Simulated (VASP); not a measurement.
# MgSnO2 (P4/nmm) in VASP: further runs

One composition, MgSnO2, is run at these levels: PBE; tasks: single point.

Everything below comes from runs of VASP 6.6.1. Logs are shortened: lines on timing, memory, paths and dates and some standing lists are left out, and cuts for length are marked.

**1. The structure**

Symmetry: P4/nmm, No. 129, tetragonal system. Conventional cell: a = 3.960 Å, b = 3.960 Å, c = 9.255 Å, α = 90.00°, β = 90.00°, γ = 90.00°. Mg (site symmetry 4mm) has 4 O at 1.99 Å as nearest neighbours. Sn (site symmetry 4mm) has 4 O at 2.28 Å as nearest neighbours. O (site symmetry -4m2) is surrounded by 4 Mg at 1.99 Å. O (site symmetry -4m2) is surrounded by 4 Sn at 2.28 Å.

The cell was built by a generator and needn't be a form met in nature.

**2. Single point, PBE**

Input file INCAR:

```
PREC = Normal
ENCUT = 520
EDIFF = 1E-5
ISMEAR = 0
SIGMA = 0.05
LREAL = Auto
LASPH = T
NELM = 80
ALGO = Fast
ISIF = 2
LWAVE = F
LCHARG = F
GGA = PE
```

Input file KPOINTS:

```
regular mesh
0
Gamma
  4 4 2
```

Input file POSCAR:

```
MgSnO2
1.0
    3.9599900000      0.0000000000      0.0000000000
    0.0000000000      3.9599900000      0.0000000000
    0.0000000000      0.0000000000      9.2548000000
Mg Sn O
2 2 4
Direct
    0.0000000000      0.5000000000      0.4833790000
    0.5000000000      0.0000000000      0.5166210000
    0.0000000000      0.5000000000      0.1227770000
    0.5000000000      0.0000000000      0.8772230000
    0.5000000000      0.5000000000      0.5000000000
    0.0000000000      0.0000000000      0.5000000000
    0.5000000000      0.5000000000      0.0000000000
    0.0000000000      0.0000000000      0.0000000000
```

Potentials or basis: VASP PAW PBE potentials, release 64 (Mg, Sn_d, O).

Started as:

```console
$ cat potpaw_PBE.64/Mg/POTCAR potpaw_PBE.64/Sn_d/POTCAR potpaw_PBE.64/O/POTCAR > POTCAR
$ mpirun -np 1 vasp_std > vasp.out
```

OUTCAR:

```text
PREC = Normal
   ENCUT = 520
   EDIFF = 1E-5
   ISMEAR = 0
   LREAL = Auto
   LASPH = T
   NELM = 80
   ISIF = 2
   GGA = PE

 ion  position               nearest neighbor table
   1  0.000  0.500  0.483-   5 1.99   6 1.99   6 1.99   5 1.99   2 2.82   2 2.82   2 2.82   2 2.82
                             3 3.34
   2  0.500  0.000  0.517-   5 1.99   6 1.99   5 1.99   6 1.99   1 2.82   1 2.82   1 2.82   1 2.82
                             4 3.34
   3  0.000  0.500  0.123-   7 2.28   8 2.28   8 2.28   7 2.28   1 3.34   4 3.61   4 3.61   4 3.61
                             4 3.61
   4  0.500  0.000  0.877-   7 2.28   8 2.28   7 2.28   8 2.28   2 3.34   3 3.61   3 3.61   3 3.61
                             3 3.61
   5  0.500  0.500  0.500-   1 1.99   2 1.99   2 1.99   1 1.99
   6  0.000  0.000  0.500-   1 1.99   2 1.99   1 1.99   2 1.99
   7  0.500  0.500  0.000-   3 2.28   4 2.28   4 2.28   3 2.28
   8  0.000  0.000  0.000-   3 2.28   4 2.28   3 2.28   4 2.28

  LATTYP: Found a simple tetragonal cell.
 ALAT       =     3.9599900000
 C/A-ratio  =     2.3370766088

  Lattice vectors:

 A1 = (   3.9599900000,   0.0000000000,   0.0000000000)
 A2 = (   0.0000000000,   3.9599900000,   0.0000000000)
 A3 = (   0.0000000000,   0.0000000000,   9.2548000000)

Analysis of symmetry for initial positions (statically):
=====================================================================
 Subroutine PRICEL returns:
 Original cell was already a primitive cell.

 Routine SETGRP: Setting up the symmetry group for a
 simple tetragonal supercell.

 Subroutine GETGRP returns: Found 16 space group operations
 (whereof  8 operations were pure point group operations)
 out of a pool of 16 trial point group operations.

The static configuration has the point symmetry D_2d.
 The point group associated with its full space group is D_4h.

Analysis of symmetry for dynamics (positions and initial velocities):
=====================================================================
 Subroutine PRICEL returns:
 Original cell was already a primitive cell.

 Routine SETGRP: Setting up the symmetry group for a
 simple tetragonal supercell.

 Subroutine GETGRP returns: Found 16 space group operations
 (whereof  8 operations were pure point group operations)
 out of a pool of 16 trial point group operations.

The dynamic configuration has the point symmetry D_2d.
 The point group associated with its full space group is D_4h.

 Subroutine INISYM returns: Found 16 space group operations
 (whereof  8 operations are pure point group operations),
 and found     1 'primitive' translations

----------------------------------------------------------------------------------------

                                     Primitive cell

  volume of cell :     145.1293

  direct lattice vectors                    reciprocal lattice vectors
     3.959990000  0.000000000  0.000000000     0.252525890  0.000000000  0.000000000
     0.000000000  3.959990000  0.000000000     0.000000000  0.252525890  0.000000000
     0.000000000  0.000000000  9.254800000     0.000000000  0.000000000  0.108052038

  length of vectors
     3.959990000  3.959990000  9.254800000     0.252525890  0.252525890  0.108052038

  position of ions in fractional coordinates (direct lattice)
     0.000000000  0.500000000  0.483379000
     0.500000000  0.000000000  0.516621000
     0.000000000  0.500000000  0.122777000
     0.500000000  0.000000000  0.877223000
     0.500000000  0.500000000  0.500000000
     0.000000000  0.000000000  0.500000000
     0.500000000  0.500000000  0.000000000
     0.000000000  0.000000000  0.000000000

  ion indices of the primitive-cell ions
   primitive index   ion index
                 1           1
                 2           2
                 3           3
                 4           4
                 5           5
                 6           6
                 7           7
                 8           8

----------------------------------------------------------------------------------------

 KPOINTS: regular mesh

Automatic generation of k-mesh.
 Grid dimensions read from file:
 generate k-points for:    4    4    2

 Generating k-lattice:

  Cartesian coordinates                     Fractional coordinates (reciprocal lattice)
     0.063131473  0.000000000  0.000000000     0.250000000  0.000000000  0.000000000
     0.000000000  0.063131473  0.000000000     0.000000000  0.250000000  0.000000000
     0.000000000  0.000000000  0.054026019     0.000000000  0.000000000  0.500000000

  Length of vectors
     0.063131473  0.063131473  0.054026019

  Shift w.r.t. Gamma in fractional coordinates (k-lattice)
     0.000000000  0.000000000  0.000000000

 Subroutine IBZKPT returns following result:
 ===========================================

 Found     12 irreducible k-points:

 Following reciprocal coordinates:
            Coordinates               Weight
  0.000000  0.000000  0.000000      1.000000
  0.250000  0.000000  0.000000      4.000000
  0.500000  0.000000  0.000000      2.000000
  0.250000  0.250000  0.000000      4.000000
  0.500000  0.250000  0.000000      4.000000
  0.500000  0.500000  0.000000      1.000000
  0.000000  0.000000  0.500000      1.000000
  0.250000  0.000000  0.500000      4.000000
  0.500000  0.000000  0.500000      2.000000
  0.250000  0.250000  0.500000      4.000000
  0.500000  0.250000  0.500000      4.000000
  0.500000  0.500000  0.500000      1.000000
   k-points           NKPTS =     12   k-points in BZ     NKDIM =     12   number of bands    NBANDS=     33
   number of dos      NEDOS =    301   number of ions     NIONS =      8
   total plane-waves  NPLWV =  31104
   dimension x,y,z NGX =    24 NGY =   24 NGZ =   54
   dimension x,y,z NGXF=    48 NGYF=   48 NGZF=  108
   ions per type =               2   2   4
   NGX,Y,Z   is equivalent  to a cutoff of  10.08, 10.08,  9.70 a.u.
   NGXF,Y,Z  is equivalent  to a cutoff of  20.15, 20.15, 19.40 a.u.
 SYSTEM =  unknown system
   PREC   = normal    normal or accurate (medium, high low for compatibility)
   ISTART =      0    job   : 0-new  1-cont  2-samecut
   ICHARG =      2    charge: 1-file 2-atom 10-const
   ISPIN  =      1    spin polarized calculation?
   LNONCOLLINEAR =      F non collinear calculations
   LSORBIT =      F    spin-orbit coupling
   LASPH  =      T    aspherical Exc in radial PAW
   ENCUT  =  520.0 eV  38.22 Ry    6.18 a.u.   7.36  7.36 17.21*2*pi/ulx,y,z
   NELM   =     80;   NELMIN=  2; NELMDL= -5     # of ELM steps
   EDIFF  = 0.1E-04   stopping-criterion for ELM
   LREAL  =      T    real-space projection
   EDIFFG = 0.1E-03   stopping-criterion for IOM
   NSW    =      0    number of steps for IOM
   IBRION =     -1    ionic relax: 0-MD 1-quasi-New 2-CG
   NFREE  =      0    steps in history (QN), initial steepest desc. (CG)
   ISIF   =      2    stress and relaxation
   ISYM   =      2    0-nonsym 1-usesym 2-fastsym
   POTIM  = 0.5000    time-step for ionic-motion
   TEBEG  =    0.0;   TEEND  =   0.0 temperature during run
   PSTRESS=    0.0 pullay stress
   NELECT =      56.0000    total number of electrons
   NUPDOWN=      -1.0000    fix difference up-down
   EMIN   =  10.00;   EMAX   =-10.00  energy-range for DOS
   EFERMI =   0.00;   METHOD = LEGACY
   ISMEAR =     0;   SIGMA  =   0.05  broadening in eV -4-tet -1-fermi 0-gaus
   EFERMI_NEDOS =   21; number of points for ismear=-14 and -15
   IALGO  =     68    algorithm
   IMIX   =      4    mixing-type and parameters
     AMIX     =   0.40;   BMIX     =  1.00
     AMIX_MAG =   1.60;   BMIX_MAG =  1.00
  volume/ion in A,a.u.               =      18.14       122.42
  Fermi-wavevector in a.u.,A,eV,Ry     =   1.191843  2.252257 19.326941  1.420490
  Thomas-Fermi vector in A             =   2.327895
   LORBIT       =      0    0 simple, 1 ext, 2 COOP (PROOUT), +10 PAW based schemes
   GGA     = PE    functional components
   LHFCALC =     F    Hartree Fock is set to
   AEXX    =    0.0000 exact exchange contribution
   IVDW    =     0    specifies the selected vdW correction
   LEPSILON=     F    determine dielectric tensor
   LRPA    =     F    only Hartree local field effects (RPA)
 non-spin polarized calculation
 RMM-DIIS sequential band-by-band and
 Gauss-broadening in eV      SIGMA  =   0.05
  energy-cutoff  :      520.00
  volume of cell :      145.13
 maximum number of plane-waves:      3962
   NGX = 15   NGY = 15   NGZ = 35

 number of electron      56.0000026 magnetization

 Free energy of the ion-electron system (eV)
  ---------------------------------------------------
  ext. energy  EPLUGINS =         0.00000000
  ---------------------------------------------------
  free energy    TOTEN  =       -44.87316296 eV

  energy without entropy =      -44.87316296  energy(sigma->0) =      -44.87316296

 E-fermi :   2.9096     XC(G=0):  -8.8040

 val. band max:        2.6419102138   @ k =   0.0000   0.0000   0.0000
 cond. band min:       4.4885882789   @ k =   0.0000   0.0000   0.0000
 fundamental gap:      1.8466780651
 Fermi energy:         2.9095623359

 k-point     1 :       0.0000    0.0000    0.0000
  band No.  band energies     occupation
      1     -18.4105      2.00000
      2     -18.0916      2.00000
      3     -18.0880      2.00000
      4     -18.0880      2.00000
      5     -18.0702      2.00000
      6     -18.0602      2.00000
[... 25 lines left out ...]
     32       8.4200      0.00000
     33      10.4565      0.00000

 k-point     2 :       0.2500    0.0000    0.0000
  band No.  band energies     occupation
      1     -18.3820      2.00000
      2     -18.1502      2.00000
      3     -18.0910      2.00000
      4     -18.0805      2.00000
      5     -18.0783      2.00000
      6     -18.0642      2.00000
[... 25 lines left out ...]
     32       7.1847      0.00000
     33       7.9984      0.00000

 k-point     3 :       0.5000    0.0000    0.0000
  band No.  band energies     occupation
      1     -18.2979      2.00000
      2     -18.2979      2.00000
      3     -18.0920      2.00000
      4     -18.0920      2.00000
      5     -18.0614      2.00000
      6     -18.0614      2.00000
[... 25 lines left out ...]
     32       7.2989      0.00000
     33       9.0382      0.00000

 k-point     4 :       0.2500    0.2500    0.0000
  band No.  band energies     occupation
      1     -18.3648      2.00000
      2     -18.2109      2.00000
      3     -18.0812      2.00000
      4     -18.0799      2.00000
      5     -18.0729      2.00000
      6     -18.0694      2.00000
[... 25 lines left out ...]
     32       6.9866      0.00000
     33       7.7601      0.00000

 k-point     5 :       0.5000    0.2500    0.0000
  band No.  band energies     occupation
      1     -18.3126      2.00000
      2     -18.3126      2.00000
      3     -18.0811      2.00000
      4     -18.0811      2.00000
      5     -18.0632      2.00000
      6     -18.0632      2.00000
[... 172 lines left out ...]
 k-point    10 :       0.2500    0.2500    0.5000
  band No.  band energies     occupation
      1     -18.3648      2.00000
      2     -18.2109      2.00000
      3     -18.0812      2.00000
      4     -18.0799      2.00000
      5     -18.0729      2.00000
      6     -18.0694      2.00000
[... 25 lines left out ...]
     32       7.1466      0.00000
     33       7.6202      0.00000

 k-point    11 :       0.5000    0.2500    0.5000
  band No.  band energies     occupation
      1     -18.3126      2.00000
      2     -18.3126      2.00000
      3     -18.0811      2.00000
      4     -18.0811      2.00000
      5     -18.0632      2.00000
      6     -18.0632      2.00000
[... 25 lines left out ...]
     32       7.7619      0.00000
     33       7.8790      0.00000

 k-point    12 :       0.5000    0.5000    0.5000
  band No.  band energies     occupation
      1     -18.3318      2.00000
      2     -18.3318      2.00000
      3     -18.0789      2.00000
      4     -18.0789      2.00000
      5     -18.0514      2.00000
      6     -18.0514      2.00000
[... 25 lines left out ...]
     32       7.2723      0.00000
     33       7.9539      0.00000

------------------------ aborting loop because EDIFF is reached ----------------------------------------

  FORCE on cell =-STRESS in cart. coord.  units (eV):
  Direction    XX          YY          ZZ          XY          YZ          ZX
  --------------------------------------------------------------------------------------
  -------------------------------------------------------------------------------------
  Total        0.0260185      0.0260185      0.0138364      0.0000000      0.0000000      0.0000000
  in kB        0.2872357      0.2872357      0.1527491      0.0000000      0.0000000      0.0000000
  external PRESSURE =       0.2424069 kB  Pullay stress =       0.0000000 kB

 VOLUME and BASIS-vectors are now :
 -----------------------------------------------------------------------------
  energy-cutoff  :      520.00
  volume of cell :      145.13
      direct lattice vectors                 reciprocal lattice vectors
     3.959990000  0.000000000  0.000000000     0.252525890  0.000000000  0.000000000
     0.000000000  3.959990000  0.000000000     0.000000000  0.252525890  0.000000000
     0.000000000  0.000000000  9.254800000     0.000000000  0.000000000  0.108052038

 POSITION                                       TOTAL-FORCE (eV/Angst)
 -----------------------------------------------------------------------------------
      0.00000      1.97999      4.47358         0.000000      0.000000      0.000441
      1.97999      0.00000      4.78122         0.000000     -0.000000     -0.000441
      0.00000      1.97999      1.13628         0.000000      0.000000     -0.017256
      1.97999      0.00000      8.11852         0.000000      0.000000      0.017256
      1.97999      1.97999      4.62740        -0.000000     -0.000000      0.000000
      0.00000      0.00000      4.62740         0.000000      0.000000      0.000000
      1.97999      1.97999      0.00000         0.000000     -0.000000      0.000000
      0.00000      0.00000      0.00000         0.000000      0.000000      0.000000
 -----------------------------------------------------------------------------------
    total drift:                                0.000000      0.000000      0.000000

  FREE ENERGIE OF THE ION-ELECTRON SYSTEM (eV)
  ---------------------------------------------------
  free  energy   TOTEN  =       -44.8731629599 eV

  energy  without entropy=      -44.8731629599  energy(sigma->0) =      -44.87316296
```

Wall time 26 s (1 thread of Intel Xeon Platinum 8488C (Sapphire Rapids), shared host); peak memory 0.18 GiB.

Results:

```yaml
Free_energy: -44.8732 eV
Pressure: 0.0 GPa
Largest_force: 0.017 eV/Å
Band_gap_on_the_k_mesh: 1.85 eV, direct
```

Forces on the atoms (eV/Å):
```
Mg   0.000  0.000  0.000
Mg   0.000  0.000  0.000
Sn   0.000  0.000 -0.017
Sn   0.000  0.000  0.017
O    0.000  0.000  0.000
O    0.000  0.000  0.000
O    0.000  0.000  0.000
O    0.000  0.000  0.000
```

Caveat: spin-orbit coupling is left out, which moves the levels of the heavy elements. As with any semilocal functional, this PBE gap is likely too small.

**3. Single point, PBE**

This run uses another cell than the first one, of 19.83 Å³/atom, 1.093 times its volume.

INCAR is that of step 2.

Input file KPOINTS:

```
regular mesh
0
Gamma
  3 5 4
```

Input file POSCAR:

```
MgSnO2
1.0
    7.7968200000      0.0000000000      0.0000000000
    0.0000000000      3.8984100000      0.0000000000
    0.0000000000      0.0000000000      5.2203500000
Mg Sn O
2 2 4
Direct
    0.0000000000      0.0000000000      0.9000070000
    0.5000000000      0.0000000000      0.9000070000
    0.2500000000      0.5000000000      0.2004520000
    0.7500000000      0.5000000000      0.2004520000
    0.2500000000      0.0000000000      0.9897820000
    0.7500000000      0.0000000000      0.9897820000
    0.0000000000      0.5000000000      0.9897820000
    0.5000000000      0.5000000000      0.9897820000
```

Potentials or basis: VASP PAW PBE potentials, release 64 (Mg, Sn_d, O).

Started as:

```console
$ cat potpaw_PBE.64/Mg/POTCAR potpaw_PBE.64/Sn_d/POTCAR potpaw_PBE.64/O/POTCAR > POTCAR
$ mpirun -np 1 vasp_std > vasp.out
```

Wall time 40 s (1 thread of Intel Xeon Platinum 8488C (Sapphire Rapids), shared host); peak memory 0.21 GiB.

Results (log left out):

| Item | Value |
| --- | --- |
| Free energy | -44.6837 eV |
| Pressure | 0.0 GPa |
| Largest force | 0.005 eV/Å |
| Band gap on the k mesh | 1.69 eV |

Forces on the atoms (eV/Å):
```
Mg   0.000  0.000  0.005
Mg   0.000  0.000  0.005
Sn   0.000  0.000  0.005
Sn   0.000  0.000  0.005
O    0.000  0.000 -0.005
O    0.000  0.000 -0.005
O    0.000  0.000 -0.005
O    0.000  0.000 -0.005
```

Levels at points of the mesh, in eV from the valence-band top:
```tsv
k point	band 24	band 25	band 26	band 27	band 28	band 29	band 30	band 31	band 32	band 33
(0.00, 0.00, 0.00)	-1.90	-1.67	-1.57	-1.57	-0.44	2.06	3.08	5.05	5.74	6.47
(0.00, 0.00, 0.50)	-1.71	-1.57	-1.57	-0.61	0.00	1.69	2.94	4.93	5.36	5.43
```

Caveat: spin-orbit coupling is left out, which moves the levels of the heavy elements; an odd mesh through Γ misses points on the zone boundary, where band edges often lie.

A second look at the settings:

There is a warning in the output of the VASP runs behind these results:

```
You have a (more or less) 'small supercell' and for smaller cells
it is recommended to use the reciprocal-space projection scheme!
The real-space optimization is not efficient for small cells and it
is also less accurate ...
Therefore, set LREAL=.FALSE. in the INCAR file.
```

LREAL evaluates the projectors on a real-space grid. That approximation is meant to save time in large cells, and LREAL = .FALSE. avoids its error.

Each run in the table below was done again with the change shown and all else as before. The warning no longer appears.

| run | change | quantity | first run | second run |
| --- | --- | --- | --- | --- |
| MgSnO2, PBE, 4×4×2 mesh | LREAL Auto → .FALSE. | largest force on an atom (eV/Å) | 0.017 | 0.003 |
| MgSnO2, PBE, 3×5×4 mesh | LREAL Auto → .FALSE. | energy per atom, σ → 0 (eV) | -5.5855 | -5.5850 |

The changes in the table are small in absolute terms, which could only be known by checking.

All runs used VASP 6.6.1, the later ones in a build with local bug fixes. The second runs took 29 s to 32 s each on one core of an Intel Xeon, on a shared host.
